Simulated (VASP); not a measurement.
# Quasiparticle energies of MoS2 in VASP, part 3 of 4

How does the gap of MoS2 change from the starting functional to GW? The cell has space group P6_3/mmc. The start is a cell from a database of measured crystal structures.

VASP 6.6.1, plane waves and PAW; the level of theory is named at each step.

So far, quasiparticle gap on the mesh (eV): step 4 (G0W0, ENCUTGW 80, bands in the sums 176) 1.31; step 6 (G0W0, ENCUTGW 110, bands in the sums 288) 1.34. Also gap on the k-mesh (eV): step 3 (empty bands) 0.885.

The database entry behind the starting cell differs from later determinations by our own check (about 0.3 % long), so it need not match the best structure at ambient conditions.

### Step 7. Empty bands

This step: PBE, no spin polarisation; plane waves and PAW (Mo_sv_GW, S_GW) (VASP 6.6.1).

The empty bands are made again, for the run that follows.

Input file INCAR:

```
SYSTEM = MoS2
PREC = Accurate
ENCUT = 370
ISMEAR = 0
SIGMA = 0.01
LREAL = .FALSE.
GGA = PE
NBANDS = 408
LASPH = .TRUE.
ALGO = Exact
NELM = 1
LWAVE = .TRUE.
LCHARG = .FALSE.
LOPTICS = .TRUE.
NEDOS = 1000
CSHIFT = 0.1
```

Input file POSCAR:

```
MoS2
1.0
    3.1690000000      0.0000000000      0.0000000000
   -1.5845000000      2.7444345046      0.0000000000
    0.0000000000      0.0000000000     12.3240000000
Mo S
2 4
Direct
    0.3333333333      0.6666666667      0.2500000000
    0.6666666667      0.3333333333      0.7500000000
    0.3333333333      0.6666666667      0.6230000000
    0.6666666667      0.3333333333      0.1230000000
    0.3333333333      0.6666666667      0.8770000000
    0.6666666667      0.3333333333      0.3770000000
```

Input file KPOINTS:

```
Automatic mesh
0
Gamma
6 6 2
0 0 0
```

The projector-augmented-wave data sets are Mo_sv_GW and S_GW (PBE family, release 64).

Launch:

```sh
$ mpirun -np 8 vasp_std
```

The log of the run:

```text
[banner, memory and clock lines left out]
running    8 mpi-ranks, on    1 nodes
[...]
[... a notice as in an earlier step ...]

 LDA part: xc-table for (Slater+PW92), standard interpolation
 found WAVECAR, reading the header
  number of bands has changed, file:    32 present:   408
  trying to continue reading WAVECAR, but it might fail
 POSCAR, INCAR and KPOINTS ok, starting setup
[...]
reading WAVECAR
 random initialization beyond band           32
 the WAVECAR file was read successfully
 initial charge from wavefunction
 entering main loop
       N       E                     dE             d eps       ncg     rms          rms(c)
DIA:   1    -0.451069119707E+02   -0.45107E+02    0.00000E+00     0   0.000E+00
   1 F= -.45106912E+02 E0= -.45106912E+02  d E =-.770365-142
 writing wavefunctions
 optical routines
 imaginary and real dielectric function
 recalculating local potential from charge density
 direction            1
 direction            2
 direction            3
```

The job ended after 25 s (8 MPI ranks of AMD EPYC 9R45, shared host; peak memory 2.2 GiB; 3.2 min of CPU time).

OUTCAR, selected parts (step 7):

```text
  Total        1.2037713      1.2037713      1.5280322      0.0000000     -0.0000000      0.0000000
  in kB       17.9940023     17.9940023     22.8410615      0.0000000     -0.0000000      0.0000000
  external PRESSURE =      19.6096887 kB  Pullay stress =       0.0000000 kB

 POSITION                                       TOTAL-FORCE (eV/Angst)
 -----------------------------------------------------------------------------------
     -0.00000      1.82962      3.08100        -0.000000      0.000000      0.000000
      1.58450      0.91481      9.24300         0.000000     -0.000000      0.000000
     -0.00000      1.82962      7.67785        -0.000000      0.000000      0.034317
      1.58450      0.91481      1.51585        -0.000000     -0.000000      0.034317
     -0.00000      1.82962     10.80815         0.000000      0.000000     -0.034317
      1.58450      0.91481      4.64615        -0.000000     -0.000000     -0.034317
 -----------------------------------------------------------------------------------
    total drift:                               -0.000000      0.000000     -0.000000

  FREE ENERGIE OF THE ION-ELECTRON SYSTEM (eV)
  ---------------------------------------------------
  free  energy   TOTEN  =       -45.1069119707 eV

  energy  without entropy=      -45.1069119707  energy(sigma->0) =      -45.10691197

[... 1 part as in an earlier step ...]

[... 2 further parts left out ...]
[key lines of the parts left out:]
E-fermi :   7.6426
```

WAVECAR now holds 408 bands for 52 electrons.

### Step 8. G0W0, ENCUTGW 140, bands in the sums 408

This step: G0W0 on PBE, no spin polarisation; plane waves and PAW (Mo_sv_GW, S_GW) (VASP 6.6.1).

ENCUTGW rises to 140 eV and the bands with it, to about the number of plane waves under that cutoff.

Input file INCAR:

```
SYSTEM = MoS2
PREC = Accurate
ENCUT = 370
ISMEAR = 0
SIGMA = 0.01
LREAL = .FALSE.
GGA = PE
NBANDS = 408
LASPH = .TRUE.
ALGO = EVGW0
NELMGW = 1
ENCUTGW = 140
NOMEGA = 48
PRECFOCK = Fast
NBANDSGW = 40
LWAVE = .FALSE.
LCHARG = .FALSE.
```

POSCAR is that of step 7.

KPOINTS is that of step 7.

Launch:

```sh
$ mpirun -np 8 vasp_std
```

The log of the run:

```text
[banner, memory and clock lines left out]
running    8 mpi-ranks, on    1 nodes
[...]
[... a notice as in an earlier step ...]

|                                                                             |
|           W    W    AA    RRRRR   N    N  II  N    N   GGGG   !!!           |
|           W    W   A  A   R    R  NN   N  II  NN   N  G    G  !!!           |
|           W    W  A    A  R    R  N N  N  II  N N  N  G       !!!           |
|           W WW W  AAAAAA  RRRRR   N  N N  II  N  N N  G  GGG   !            |
|           WW  WW  A    A  R   R   N   NN  II  N   NN  G    G                |
|           W    W  A    A  R    R  N    N  II  N    N   GGGG   !!!           |
|                                                                             |
|     The default for ENCUTGWSOFT is different in this version of VASP.       |
|     please manually set ENCUTGWSOFT =140 in the INCAR file.                 |
|                                                                             |

[...]
total number of BLAS operations      32303.71 Gflops
NQ=  10    0.3333   -0.0000    0.5000,
|.........|.........|.........|.........|.........|.........|.........|.........
 performed      29246000 updates of chi_q(r,r)
 total number of BLAS operations      36772.23 Gflops
NQ=  11    0.5000   -0.0000    0.5000,
|.........|.........|.........|.........|.........|.........|.........|.........
 performed      31785000 updates of chi_q(r,r)
 total number of BLAS operations      40221.38 Gflops
NQ=  12    0.1667    0.1667    0.5000,
|.........|.........|.........|.........|.........|.........|.........|.........
 performed      35173000 updates of chi_q(r,r)
 total number of BLAS operations      44472.49 Gflops
NQ=  13    0.3333    0.1667    0.5000,
|.........|.........|.........|.........|.........|.........|.........|.........
 performed      38953000 updates of chi_q(r,r)
 total number of BLAS operations      49556.22 Gflops
NQ=  14    0.3333    0.3333    0.5000,
|.........|.........|.........|.........|.........|.........|.........|.........
 performed      41166000 updates of chi_q(r,r)
 total number of BLAS operations      52769.89 Gflops
 resolving degeneracies of screened two electron integrals

 calculate QP shifts <psi_nk| G(iteration)W_0 |psi_nk>: iteration 1
 entering main loop
[key lines of the parts left out:]
E-fermi :   7.9067
```

The job ended after 17 min (8 MPI ranks; peak memory 4 GiB).

From OUTCAR (step 8):

```text
 QP shifts <psi_nk| G(iteration)W_0 |psi_nk>: iteration 1
 for sc-GW calculations column KS-energies equals QP-energies in previous step
 and V_xc(KS)=  KS-energies - (<T + V_ion + V_H > + <T+V_H+V_ion>^1  + <V_x>^1)
 k-point   1 :       0.0000    0.0000    0.0000
  band No.  KS-energies  QP-energies   sigma(KS)   V_xc(KS)     V^pw_x(r,r')   Z            occupation Imag(sigma)
    ...
     23       5.3325       5.1334     -16.3346     -16.0702     -17.6875       0.7531       2.0000       0.2443
     24       6.2779       5.7805     -14.4409     -13.7853     -16.1975       0.7586       2.0000       0.2512
     25       6.3170       6.1778     -15.4649     -15.2801     -16.3835       0.7534       2.0000       0.2111
     26       7.4643       7.3883     -16.3808     -16.2793     -16.8302       0.7490       2.0000       0.1368
     27       9.5597      10.0584     -14.9789     -15.6383     -10.9046       0.7563       0.0000      -0.2824
     28       9.5597      10.0584     -14.9789     -15.6383     -10.9046       0.7563       0.0000      -0.2824
     29       9.5874      10.0768     -14.8915     -15.5389     -10.7936       0.7559       0.0000      -0.2851
     30       9.5874      10.0768     -14.8915     -15.5389     -10.7936       0.7559       0.0000      -0.2851
    ...

[... 1 part as in an earlier step ...]

[... 2 further parts left out ...]
[key lines of the parts left out:]
E-fermi :   7.9067
```

The gap is now 1.364 eV, +21 meV against the GW run before. Spin-orbit coupling is left out. VASP warns that the automatic setting of its frequency mesh failed and advises more k points, so the value is in doubt.

### Step 9. Too few empty bands

This step: PBE, no spin polarisation; plane waves and PAW (Mo_sv_GW, S_GW) (VASP 6.6.1).

The next step needs empty bands that the ground-state run didn't converge, so the Hamiltonian is diagonalised exactly for NBANDS bands, in a single step. LOPTICS writes the k-derivatives of the orbitals (WAVEDER), which give the long-wavelength limit of the screening.

Input file INCAR:

```
SYSTEM = MoS2
PREC = Accurate
ENCUT = 370
ISMEAR = 0
SIGMA = 0.01
LREAL = .FALSE.
GGA = PE
NBANDS = 40
LASPH = .TRUE.
ALGO = Exact
NELM = 1
LWAVE = .TRUE.
LCHARG = .FALSE.
LOPTICS = .TRUE.
NEDOS = 1000
CSHIFT = 0.1
```

POSCAR is that of step 8.

KPOINTS is that of step 8.

Launch:

```sh
$ mpirun -np 8 vasp_std
```

The log of the run:

```text
[banner, memory and clock lines left out]
running    8 mpi-ranks, on    1 nodes
 distrk:  each k-point on    8 cores,    1 groups
 distr:  one band on    1 cores,    8 groups

 POSCAR found type information on POSCAR MoS
 POSCAR found :  2 types and       6 ions
 [... a notice as in an earlier step ...]

 LDA part: xc-table for (Slater+PW92), standard interpolation
 found WAVECAR, reading the header
  number of bands has changed, file:    32 present:    40
  trying to continue reading WAVECAR, but it might fail
 POSCAR, INCAR and KPOINTS ok, starting setup
 FFT: planning ... GRIDC
 FFT: planning ... GRID_SOFT
 FFT: planning ... GRID
 reading WAVECAR
 random initialization beyond band           32
 the WAVECAR file was read successfully
 initial charge from wavefunction
 entering main loop
       N       E                     dE             d eps       ncg     rms          rms(c)
DIA:   1    -0.451069119706E+02   -0.45107E+02    0.00000E+00     0   0.000E+00
   1 F= -.45106912E+02 E0= -.45106912E+02  d E =-.300692E-40
 writing wavefunctions
 optical routines
 imaginary and real dielectric function
 recalculating local potential from charge density
 direction            1
 direction            2
 direction            3
```

Elapsed: 26 s, on 8 MPI ranks; peak memory 1.9 GiB.

From OUTCAR (step 9):

```text
   k-points           NKPTS =     14   k-points in BZ     NKDIM =     14   number of bands    NBANDS=     40

   NELECT =      52.0000    total number of electrons

 E-fermi :   7.5559

  Total        1.2037713      1.2037713      1.5280322      0.0000000     -0.0000000      0.0000000
  in kB       17.9940024     17.9940024     22.8410615      0.0000000     -0.0000000      0.0000000
  external PRESSURE =      19.6096888 kB  Pullay stress =       0.0000000 kB

 POSITION                                       TOTAL-FORCE (eV/Angst)
 -----------------------------------------------------------------------------------
     -0.00000      1.82962      3.08100         0.000000      0.000000     -0.000000
      1.58450      0.91481      9.24300        -0.000000     -0.000000     -0.000000
     -0.00000      1.82962      7.67785        -0.000000      0.000000      0.034317
      1.58450      0.91481      1.51585         0.000000     -0.000000      0.034317
     -0.00000      1.82962     10.80815        -0.000000      0.000000     -0.034317
      1.58450      0.91481      4.64615         0.000000     -0.000000     -0.034317
 -----------------------------------------------------------------------------------
    total drift:                               -0.000000      0.000000     -0.000000

  FREE ENERGIE OF THE ION-ELECTRON SYSTEM (eV)
  ---------------------------------------------------
  free  energy   TOTEN  =       -45.1069119706 eV

  energy  without entropy=      -45.1069119706  energy(sigma->0) =      -45.10691197

 plasma frequency squared (from intraband transitions) (eV^2)
  --------------------------------------------------------------------------------------
       0.000       0.000       0.000
      -0.000       0.000      -0.000
       0.000       0.000       0.000

[... 15 parts as in an earlier step ...]

[... 1 further part left out ...]
```

WAVECAR now holds 40 bands for 52 electrons.

### Rerun on a finer frequency grid

The main run discussed here is from an earlier part, so its input isn't shown above.

Before these numbers are used, one warning in the log of the run of G0W0 on PBE for MoS2 with 176 bands and a gap of 1.310 eV needs an answer:

```text
 -----------------------------------------------------------------------------
|                                                                             |
|           W    W    AA    RRRRR   N    N  II  N    N   GGGG   !!!           |
|           W    W   A  A   R    R  NN   N  II  NN   N  G    G  !!!           |
|           W    W  A    A  R    R  N N  N  II  N N  N  G       !!!           |
|           W WW W  AAAAAA  RRRRR   N  N N  II  N  N N  G  GGG   !            |
|           WW  WW  A    A  R   R   N   NN  II  N   NN  G    G                |
|           W    W  A    A  R    R  N    N  II  N    N   GGGG   !!!           |
|                                                                             |
|     Automatic setting of frequency mesh for GW failed. Frequency mesh       |
|     properly not suitable for determining QP energies. Consider             |
|     increasing number of kpoints.                                           |
|                                                                             |
 -----------------------------------------------------------------------------
```

NOMEGA = 48 has to cover frequencies up to 388 eV, and near 10 eV its points are 0.79 eV apart. Its first step, 0.93 eV, is too large beside a starting gap of 0.88 eV. The warning suggests more k points, but the grid itself can be refined on the same mesh. A coarse grid also brings a wide broadening, because the default CSHIFT goes as OMEGAMAX/NOMEGA, and that shifts the quasiparticle levels.

The rerun takes more frequencies, sets the end of the grid's dense part (OMEGAMAX), and fixes CSHIFT so that grid and broadening can be tested one at a time. After a fresh ground state and empty bands, the GW step runs with these changes:

```diff
-NOMEGA = 48
+NOMEGA = 384
+MAXMEM = 1400
+OMEGAMAX = 30
+CSHIFT = 0.2
```

MAXMEM only caps each rank's memory. Started by `mpirun -np 16 vasp_std`, it gives these band edges in OUTCAR:

```text
 k-point   1 :       0.0000    0.0000    0.0000
  band No.  KS-energies  QP-energies   sigma(KS)   V_xc(KS)     V^pw_x(r,r')   Z            occupation Imag(sigma)
    ...
     26       7.4643       7.7720     -15.8659     -16.2793     -16.8302       0.7440       2.0000       0.0208
    ...
 k-point   5 :       0.1667    0.1667    0.0000
  band No.  KS-energies  QP-energies   sigma(KS)   V_xc(KS)     V^pw_x(r,r')   Z            occupation Imag(sigma)
    ...
     27       8.3491       8.9499     -14.2192     -15.0178     -10.8216       0.7522       0.0000      -0.0349
```

One finer run alone wouldn't show convergence, so it is part of a series:

| run | NOMEGA | OMEGAMAX (eV) | CSHIFT (eV) | spacing near 10 eV (eV) | grid warning | gap (eV) | wall time |
| --- | --- | --- | --- | --- | --- | --- | --- |
| first run | 48 | default | default | 0.79 | yes | 1.310 | 7 min |
| the same again | 48 | default | default | 0.79 | yes | 1.310 | 5.3 min |
| test | 192 | 30 | 0.4 | 0.31 | no | 1.190 | 5.5 min |
| test | 192 | 30 | 0.2 | 0.31 | no | 1.178 | 6.9 min |
| rerun | 384 | 30 | 0.2 | 0.15 | no | 1.178 | 7.4 min |

Doubling the grid from 192 to 384 points moves the gap by under 1 meV, and the warning is gone. Halving the broadening from 0.4 to 0.2 eV moves it by 12 meV. That leaves about 0.02 eV of doubt from the frequency integration. The first run was on 8 MPI ranks of AMD EPYC 9R45 (Zen 5), shared host. The new runs used another build of VASP 6.6.1, on 16 MPI ranks of AMD EPYC (Zen 4) in a virtual machine, shared host.

Each of these GW runs was repeated in this way:

| run | first gap (eV) | rerun (eV) | change (eV) | direct gap (eV) | NOMEGA | last doubling (eV) | wall time, on various hosts |
| --- | --- | --- | --- | --- | --- | --- | --- |
| G0W0 on PBE, 176 bands, ENCUTGW 80 eV | 1.310 | 1.178 | -0.132 | 2.224 → 2.097 | 48 → 384 | 0.000 | 7 min (8 ranks) → 7.4 min (16 ranks) |
| G0W0 on PBE, 288 bands, ENCUTGW 110 eV | 1.343 | 1.211 | -0.131 | 2.214 → 2.087 | 48 → 384 | 0.000 | 11 min (8 ranks) → 18 min (16 ranks) |
| G0W0 on PBE, 408 bands, ENCUTGW 140 eV (step 8) | 1.364 | 1.233 | -0.131 | 2.217 → 2.090 | 48 → 384 | 0.000 | 17 min (8 ranks) → 18 min (12 ranks) |

The coarse grids put every gap about 0.13 eV too high. The reruns' values replace them. Differences between these gaps change by up to 0.001 eV. Anything else that rests on VASP's first quasiparticle levels still carries the first grid's error. Convergence in the bands, the response cutoff and the k mesh is a separate matter, which this test doesn't settle.

(Continued in part 4 of 4.)

[Lines on the potential files, build, host, timing and source positions are cut from VASP's logs without a mark.]

[Logs are printed without paths, hosts, clocks, repeated set-up lines and the standing remarks that a program may print on its own settings, such as how far it seeks lower states.]

[Hosts, paths, dates, database ids (printed as entryN), source tags and the programs' standing remarks are cut or masked in the printed files.]

[Pressures printed for these runs are not shown converged in the cutoff: they can be off by several GPa and have the wrong sign.]

[In band tables of VASP the shares of atoms and orbitals are scaled to a sum of 1 inside the atoms' spheres.]
